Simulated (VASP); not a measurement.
# Mg2WO4 (F-43m) in VASP: notebook, part 2 of 2

VASP 6.6.1.

**3. Relaxation of cell and atoms, PBE**

This run uses another cell than the first one, of 12.81 Å³/atom, 0.702 times its volume.

INCAR reads:

```
SYSTEM = Mg2WO4
  PREC = Accurate
  ENCUT = 600
  EDIFF = 1E-7
  ISMEAR = 0
  SIGMA = 0.1
  LREAL = .FALSE.
  LASPH = .TRUE.
  NELM = 60
  ALGO = Normal
  ISIF = 3
  LWAVE = .FALSE.
  LCHARG = .FALSE.
  GGA = PE
  IBRION = 2
  NSW = 90
  EDIFFG = -0.04
```

KPOINTS reads:

```
Automatic mesh
0
G
  4 4 4
  0 0 0
```

POSCAR reads:

```
Mg2WO4
1.0
    0.0000000000      3.5525981000      3.5525981000
    3.5525981000      0.0000000000      3.5525981000
    3.5525981000      3.5525981000      0.0000000000
Mg W O
2 1 4
Direct
    0.0000000000      0.0000000000      0.0000000000
    0.7500000000      0.7500000000      0.7500000000
    0.5000000000      0.5000000000      0.5000000000
    0.3384424900      0.3384424900      0.3384424900
    0.3384424900      0.3384424900      0.9846725400
    0.3384424900      0.9846725400      0.3384424900
    0.9846725400      0.3384424900      0.3384424900
```

Potentials or basis: VASP PAW PBE potentials, release 64 (Mg, W_sv, O).

The run is started by

```
> cat potpaw_PBE.64/Mg/POTCAR potpaw_PBE.64/W_sv/POTCAR potpaw_PBE.64/O/POTCAR > POTCAR
> mpirun -np 1 vasp_std > vasp.out
```

OUTCAR:

```text
SYSTEM = Mg2WO4
   PREC = Accurate
   ENCUT = 600
   EDIFF = 1E-7
   ISMEAR = 0
   LREAL = .FALSE.
   LASPH = .TRUE.
   NELM = 60
   ISIF = 3
   GGA = PE
   IBRION = 2
   NSW = 90
   EDIFFG = -0.04

 ion  position               nearest neighbor table
   1  0.000  0.000  0.000-   2 3.08   2 3.08   2 3.08   2 3.08   3 3.55   3 3.55   3 3.55   3 3.55
                             3 3.55   3 3.55
   2  0.750  0.750  0.750-   3 3.08   3 3.08   3 3.08   1 3.08   3 3.08   1 3.08   1 3.08   1 3.08

   3  0.500  0.500  0.500-   4 1.99   5 1.99   6 1.99   7 1.99   2 3.08   2 3.08   2 3.08   2 3.08
                             1 3.55   1 3.55   1 3.55   1 3.55   1 3.55   1 3.55
   4  0.338  0.338  0.338-   5 1.78   6 1.78   7 1.78   3 1.99
   5  0.338  0.338  0.985-   4 1.78   6 1.78   7 1.78   3 1.99
   6  0.338  0.985  0.338-   4 1.78   5 1.78   7 1.78   3 1.99
   7  0.985  0.338  0.338-   4 1.78   5 1.78   6 1.78   3 1.99

  LATTYP: Found a face centered cubic cell.
 ALAT       =     7.1051962000

  Lattice vectors:

 A1 = (   0.0000000000,   3.5525981000,   3.5525981000)
 A2 = (   3.5525981000,   0.0000000000,   3.5525981000)
 A3 = (   3.5525981000,   3.5525981000,   0.0000000000)

Analysis of symmetry for initial positions (statically):
=====================================================================
 Subroutine PRICEL returns:
 Original cell was already a primitive cell.

 Routine SETGRP: Setting up the symmetry group for a
 face centered cubic supercell.

 Subroutine GETGRP returns: Found 24 space group operations
 (whereof 24 operations were pure point group operations)
 out of a pool of 48 trial point group operations.

The static configuration has the point symmetry T_d .

Analysis of symmetry for dynamics (positions and initial velocities):
=====================================================================
 Subroutine PRICEL returns:
 Original cell was already a primitive cell.

 Routine SETGRP: Setting up the symmetry group for a
 face centered cubic supercell.

 Subroutine GETGRP returns: Found 24 space group operations
 (whereof 24 operations were pure point group operations)
 out of a pool of 48 trial point group operations.

The dynamic configuration has the point symmetry T_d .

 Subroutine INISYM returns: Found 24 space group operations
 (whereof 24 operations are pure point group operations),
 and found     1 'primitive' translations

[... 109 lines left out ...]
  Fermi-wavevector in a.u.,A,eV,Ry     =   1.271360  2.402522 21.991859  1.616356
  Thomas-Fermi vector in A             =   2.404297
   LORBIT       =      0    0 simple, 1 ext, 2 COOP (PROOUT), +10 PAW based schemes
   GGA     = PE    functional components
   LHFCALC =     F    Hartree Fock is set to
   AEXX    =    0.0000 exact exchange contribution
   IVDW    =     0    specifies the selected vdW correction
   LEPSILON=     F    determine dielectric tensor
   LRPA    =     F    only Hartree local field effects (RPA)
 conjugate gradient relaxation of ions
 non-spin polarized calculation
 Gauss-broadening in eV      SIGMA  =   0.10
  energy-cutoff  :      600.00
  volume of cell :       89.67
 maximum number of plane-waves:      3028
   NGX = 21   NGY = 21   NGZ = 21

--------------------------------------- Ionic step        1  -------------------------------------------

 number of electron      42.0000007 magnetization

 Free energy of the ion-electron system (eV)
  ---------------------------------------------------
  ext. energy  EPLUGINS =         0.00000000
  ---------------------------------------------------
  free energy    TOTEN  =       -33.69798288 eV

  energy without entropy =      -33.68682209  energy(sigma->0) =      -33.69240249

 E-fermi :   5.3921     XC(G=0): -10.5183

 val. band max:        5.3488996335   @ k =  -0.2500   0.2500   0.0000
 cond. band min:       5.7992668397   @ k =   0.2500   0.2500   0.0000
 fundamental gap:      0.4503672063
 Fermi energy:         5.3920725446

 k-point     1 :       0.0000    0.0000    0.0000
  band No.  band energies     occupation
      1     -69.9362      2.00000
      2     -34.1613      2.00000
      3     -34.1613      2.00000
      4     -34.1613      2.00000
      5     -17.4668      2.00000
      6     -12.6352      2.00000
[... 329 lines left out ...]
  FREE ENERGIE OF THE ION-ELECTRON SYSTEM (eV)
  ---------------------------------------------------
  free  energy   TOTEN  =       -41.6902741320 eV

  energy  without entropy=      -41.6795995315  energy(sigma->0) =      -41.68493683

[... ionic steps 4 to 8 ...]

--------------------------------------- Ionic step        9  -------------------------------------------

 number of electron      41.9999998 magnetization

------------------------ aborting loop because EDIFF is reached ----------------------------------------
[... 77 lines left out ...]
--------------------------------------- Ionic step       11  -------------------------------------------

 number of electron      42.0000000 magnetization

 Free energy of the ion-electron system (eV)
  ---------------------------------------------------
  ext. energy  EPLUGINS =         0.00000000
  ---------------------------------------------------
  free energy    TOTEN  =       -43.13301509 eV

  energy without entropy =      -43.12516203  energy(sigma->0) =      -43.12908856

 E-fermi :   1.8823     XC(G=0):  -8.7555

 val. band max:        1.7717264394   @ k =   0.5000   0.0000   0.0000
 cond. band min:       1.9222560038   @ k =  -0.2500   0.5000   0.2500
 fundamental gap:      0.1505295644
 Fermi energy:         1.8822729528

 k-point     1 :       0.0000    0.0000    0.0000
  band No.  band energies     occupation
      1     -72.6085      2.00000
      2     -37.0961      2.00000
      3     -37.0961      2.00000
      4     -37.0961      2.00000
      5     -16.2576      2.00000
      6     -15.2966      2.00000
[... 247 lines left out ...]
  FREE ENERGIE OF THE ION-ELECTRON SYSTEM (eV)
  ---------------------------------------------------
  free  energy   TOTEN  =       -43.1330150936 eV

  energy  without entropy=      -43.1251620313  energy(sigma->0) =      -43.12908856

 reached required accuracy - stopping structural energy minimisation
```

CONTCAR:

```text
Mg2WO4
   1.00000000000000
     0.0000000000000000    3.9983030408171585    3.9983030408171585
     3.9983030408171585   -0.0000000000000000    3.9983030408171585
     3.9983030408171585    3.9983030408171585   -0.0000000000000000
  Mg              W               O
     2     1     4
Direct
     0.0000000000000000    0.0000000000000000    0.0000000000000000
     0.7500000000000000    0.7500000000000000    0.7500000000000000
     0.5000000000000000    0.5000000000000000    0.5000000000000000
     0.3703099214491370    0.3703099214491370    0.3703099214491370
     0.3703099214491370    0.3703099214491370    0.8890702456525830
     0.3703099214491371    0.8890702456525830    0.3703099214491370
     0.8890702456525830    0.3703099214491370    0.3703099214491370

  0.00000000E+00  0.00000000E+00  0.00000000E+00
  0.00000000E+00  0.00000000E+00  0.00000000E+00
  0.00000000E+00  0.00000000E+00  0.00000000E+00
  0.00000000E+00  0.00000000E+00  0.00000000E+00
  0.00000000E+00  0.00000000E+00  0.00000000E+00
  0.00000000E+00  0.00000000E+00  0.00000000E+00
  0.00000000E+00  0.00000000E+00  0.00000000E+00
```

Run time: 4.2 min. Hardware: 1 thread of AMD EPYC 7R13 (Zen 3), shared host; peak memory 0.23 GiB.

What came out:

```
Free energy                            : -43.1330 eV
Relaxed volume                         : 18.26 Å³/atom
Relaxed cell                           : a = 5.654 Å, b = 5.654 Å, c = 5.654 Å, α = 60.00°, β = 60.00°, γ = 60.00°
Space group after relaxing (to 0.05 Å) : F-43m (No. 216)
Energy gained by relaxing              : 1347.9 meV/atom
Ionic steps                            : 11
Pressure after relaxing                : 0.0 GPa
Largest force after relaxing           : 0.004 eV/Å
Band gap on the k mesh                 : zero (band 21 reaches 1.92 eV, above the bottom of band 22 at 1.77 eV)
```

Forces in eV/Å, atoms in the order of the input:
```
Mg   0.000  0.000  0.000
Mg   0.000  0.000  0.000
W    0.000  0.000  0.000
O   -0.002 -0.002 -0.002
O    0.002  0.002 -0.002
O    0.002 -0.002  0.002
O   -0.002  0.002  0.002
```

Step by step:
| step | energy change (eV) | largest force (eV/Å) | pressure (GPa) | volume (Å³) |
| --- | --- | --- | --- | --- |
| 1 | 0.0000 | 12.6541 | 17.19 | 89.67 |
| 2 | 9.1995 | 36.9510 | 107.86 | 108.72 |
| 3 | -7.9923 | 2.1927 | 24.66 | 98.34 |
| 4 | -8.0273 | 0.9985 | 22.15 | 97.75 |
| 5 | -8.7259 | 3.6988 | -9.40 | 126.36 |
| 6 | -9.0391 | 2.2446 | -0.93 | 114.77 |
| 7 | -9.4235 | 0.3747 | 1.79 | 125.23 |
| 8 | -9.4239 | 0.3073 | 1.69 | 124.96 |
| 9 | -9.4247 | 0.3761 | -1.62 | 130.12 |
| 10 | -9.4349 | 0.0443 | -0.04 | 127.56 |
| 11 | -9.4350 | 0.0035 | 0.00 | 127.84 |

Final structure:
```
Mg W O
1.0
     0.00000    3.99830    3.99830
     3.99830    0.00000    3.99830
     3.99830    3.99830    0.00000
Mg W O
2 1 4
Cartesian
  0.0000 0.0000 0.0000
  5.9975 5.9975 5.9975
  3.9983 3.9983 3.9983
  2.9612 2.9612 2.9612
  5.0354 5.0354 2.9612
  5.0354 2.9612 5.0354
  2.9612 5.0354 5.0354
```

Levels at points of the mesh, in eV from the Fermi level:
| k point | band 17 | band 18 | band 19 | band 20 | band 21 | band 22 | band 23 | band 24 | band 25 |
| --- | --- | --- | --- | --- | --- | --- | --- | --- | --- |
| (0.00, 0.00, 0.00) | -2.96 | -2.82 | -1.57 | -1.57 | -1.57 | 2.35 | 2.35 | 2.35 | 2.83 |
| (0.50, 0.00, 0.00) | -2.44 | -2.19 | -2.19 | -1.56 | -0.47 | -0.11 | 2.86 | 2.86 | 2.98 |
| (0.50, 0.50, 0.00) | -2.12 | -2.12 | -2.01 | -2.01 | -0.28 | 0.08 | 2.82 | 2.82 | 3.53 |

Caveat: the k points lie up to 0.34 Å⁻¹ apart in the final cell; the volume moved by over 15 % at a fixed basis, so the end points are rough; spin-orbit coupling is left out, which moves the levels of the heavy elements.

**4. Single point, PBE**

This run uses another cell than the first one, of 18.43 Å³/atom, 1.010 times its volume.

INCAR reads:

```
SYSTEM = Mg2WO4
ALGO = Normal
EDIFF = 1E-6
ENCUT = 600
GGA = PE
GGA_COMPAT = .False.
ISIF = 2
ISMEAR = 0
LASPH = .True.
LCHARG = .True.
LELF = .True.
LREAL = .False.
LVHAR = .True.
LWAVE = .False.
NBANDS = 38
NELM = 120
PREC = Accurate
SIGMA = 0.1
```

KPOINTS reads:

```
k-points
0
Gamma
  8 8 8
  0 0 0
```

POSCAR reads:

```
Mg2WO4
1.0
    0.0000000000      4.0107100549      4.0107100549
    4.0107100549      0.0000000000      4.0107100549
    4.0107100549      4.0107100549      0.0000000000
Mg W O
2 1 4
Direct
    0.0000000000      0.0000000000      0.0000000000
    0.2500000000      0.2500000000      0.2500000000
    0.5000000000      0.5000000000      0.5000000000
    0.6287436718      0.1137689847      0.6287436718
    0.6287436718      0.6287436718      0.6287436718
    0.1137689847      0.6287436718      0.6287436718
    0.6287436718      0.6287436718      0.1137689847
```

Potentials or basis: VASP PAW PBE potentials, release 64 (Mg_sv, W_sv, O).

The run is started by

```
> cat potpaw_PBE.64/Mg_sv/POTCAR potpaw_PBE.64/W_sv/POTCAR potpaw_PBE.64/O/POTCAR > POTCAR
> mpirun -np 1 vasp_std > vasp.out
```

OUTCAR:

```text
SYSTEM = Mg2WO4
   EDIFF = 1E-6
   ENCUT = 600
   GGA = PE
   ISIF = 2
   ISMEAR = 0
   LASPH = .True.
   LREAL = .False.
   NELM = 120
   PREC = Accurate

 ion  position               nearest neighbor table
   1  0.000  0.000  0.000-
   2  0.250  0.250  0.250-
   3  0.500  0.500  0.500-   4 1.79   6 1.79   7 1.79   5 1.79
   4  0.629  0.114  0.629-   3 1.79
   5  0.629  0.629  0.629-   3 1.79
[... 1195 lines left out ...]
  -------------------------------------------------------------------------------------
  Total        0.8144317      0.8144317      0.8144317      0.0000000     -0.0000000      0.0000000
  in kB       10.1128009     10.1128009     10.1128009      0.0000000     -0.0000000      0.0000000
  external PRESSURE =      10.1128009 kB  Pullay stress =       0.0000000 kB

 VOLUME and BASIS-vectors are now :
 -----------------------------------------------------------------------------
  energy-cutoff  :      600.00
  volume of cell :      129.03
      direct lattice vectors                 reciprocal lattice vectors
     0.000000000  4.010710055  4.010710055    -0.124666205  0.124666205  0.124666205
     4.010710055  0.000000000  4.010710055     0.124666205 -0.124666205  0.124666205
     4.010710055  4.010710055  0.000000000     0.124666205  0.124666205 -0.124666205

 POSITION                                       TOTAL-FORCE (eV/Angst)
 -----------------------------------------------------------------------------------
      0.00000      0.00000      0.00000         0.000000      0.000000      0.000000
      2.00536      2.00536      2.00536         0.000000      0.000000      0.000000
      4.01071      4.01071      4.01071         0.000000      0.000000      0.000000
      2.97800      5.04342      2.97800        -0.244398      0.244398     -0.244398
      5.04342      5.04342      5.04342         0.244398      0.244398      0.244398
      5.04342      2.97800      2.97800         0.244398     -0.244398     -0.244398
      2.97800      2.97800      5.04342        -0.244398     -0.244398      0.244398
 -----------------------------------------------------------------------------------
    total drift:                               -0.000001     -0.000001     -0.000001

  FREE ENERGIE OF THE ION-ELECTRON SYSTEM (eV)
  ---------------------------------------------------
  free  energy   TOTEN  =       -43.2099711645 eV

  energy  without entropy=      -43.1936518843  energy(sigma->0) =      -43.20181152
```

OSZICAR:

```text
N       E                     dE             d eps       ncg     rms          rms(c)
DAV:   1     0.656593430321E+03    0.65659E+03   -0.37021E+04  2460   0.175E+03
DAV:   2     0.577514128102E+00   -0.65602E+03   -0.63844E+03  2636   0.496E+02
DAV:   3    -0.516950194681E+02   -0.52273E+02   -0.51707E+02  3088   0.130E+02
DAV:   4    -0.553248596222E+02   -0.36298E+01   -0.36055E+01  2962   0.252E+01
DAV:   5    -0.556293671311E+02   -0.30451E+00   -0.30445E+00  2988   0.482E+00    0.545E+01
DAV:   6    -0.455228216255E+02    0.10107E+02   -0.60738E+01  2532   0.436E+01    0.142E+01
DAV:   7    -0.437706275428E+02    0.17522E+01   -0.14816E+01  2450   0.216E+01    0.178E+01
DAV:   8    -0.431999218953E+02    0.57071E+00   -0.17966E+00  2906   0.733E+00    0.204E+00
DAV:   9    -0.432085541358E+02   -0.86322E-02   -0.13351E-01  2782   0.171E+00    0.677E-01
DAV:  10    -0.432096709237E+02   -0.11168E-02   -0.85304E-03  2824   0.551E-01    0.374E-01
DAV:  11    -0.432100505298E+02   -0.37961E-03   -0.25670E-03  2820   0.332E-01    0.160E-01
DAV:  12    -0.432099678481E+02    0.82682E-04   -0.48077E-04  2752   0.117E-01    0.211E-02
DAV:  13    -0.432099709467E+02   -0.30986E-05   -0.35468E-05  2952   0.404E-02    0.513E-03
DAV:  14    -0.432099711645E+02   -0.21778E-06   -0.26119E-06  2062   0.104E-02
   1 F= -.43209971E+02 E0= -.43201812E+02  d E =-.163193E-01
```

It took 2.1 min on 1 thread of Intel Xeon Platinum 8488C (Sapphire Rapids), shared host; peak memory 0.41 GiB.

What came out:

```
Free energy            : -43.2100 eV
Pressure               : 1.0 GPa
Largest force          : 0.423 eV/Å
Band gap on the k mesh : zero (band 29 reaches 1.77 eV, above the bottom of band 30 at 1.62 eV)
```

Forces in eV/Å, atoms in the order of the input:
```
Mg   0.000  0.000  0.000
Mg   0.000  0.000  0.000
W    0.000  0.000  0.000
O   -0.244  0.244 -0.244
O    0.244  0.244  0.244
O    0.244 -0.244 -0.244
O   -0.244 -0.244  0.244
```

Caveat: the cutoff is under 1.25 times the usual one of these potentials, so pressure, stress and relaxed cells hold a basis-set (Pulay) error; spin-orbit coupling is left out, which moves the levels of the heavy elements.

**5. Overview**

| task | potentials or basis | cell | k mesh | cutoff (eV) | second run | gap on the mesh (eV) | pressure (GPa) | largest force (eV/Å) |
| --- | --- | --- | --- | --- | --- | --- | --- | --- |
| single point | VASP PAW PBE potentials, release 64 (Mg, W_sv, O) | a = 5.652 Å, angles 60.0°, 7 atoms | 4 × 4 × 4 | 520 | - | none | 1.4 | 0.43 |
| relaxation of cell and atoms | VASP PAW PBE potentials, release 64 (Mg, W_sv, O) | relaxed from a = 5.024 Å, angles 60.0°, 7 atoms | 4 × 4 × 4 | 600 | - | none | 0.0 | - |
| single point | VASP PAW PBE potentials, release 64 (Mg_sv, W_sv, O) | a = 5.672 Å, angles 60.0°, 7 atoms | 8 × 8 × 8 | 600 | valence_matched | none | 1.0 | 0.42 |

Alike in all rows: level PBE; no spin polarisation; smearing gaussian 0.1 eV.

Caveats: some runs use coarse meshes; spin-orbit coupling is left out, which moves the levels of the heavy elements; the volume moved by over 15 % at a fixed basis, so the end points are rough (some runs); the cutoff is under 1.25 times the usual one of these potentials, so pressure, stress and relaxed cells hold a basis-set (Pulay) error (some runs).

Absolute energies hang on the potentials; compare differences alone.

The «fundamental gap» in VASP's log is the distance between the sampled levels on either side of the Fermi energy, which even a metal has on a finite mesh.

Refining the calculation:

There is a fault in the input of one of the VASP runs behind these results (Mg2WO4, PBE, 8×8×8 mesh, Mg_sv W_sv). ENCUT = 600 eV leaves little margin over the default cutoff (ENMAX) of the Mg_sv potential. An incomplete basis shows most in the stress, where it acts as a false pressure (Pulay stress), and so also in a relaxed cell. The usual choice for stresses is about 1.3 times the largest ENMAX.

So the calculation was run again with this line in the INCAR, and nothing else changed:

```
ENCUT = 650
```

|  | first run | second run |
| --- | --- | --- |
| pressure (GPa) | 1.01 | 0.86 |
| largest force on an atom (eV/Å) | 0.423 | 0.421 |

Here the changes are small in absolute terms, which could only be known by checking.

Both runs used VASP 6.6.1, the later one in a build with local bug fixes that don't change this comparison. The second took 243 s on one core of an Intel Xeon Platinum 8375C, on a shared host.
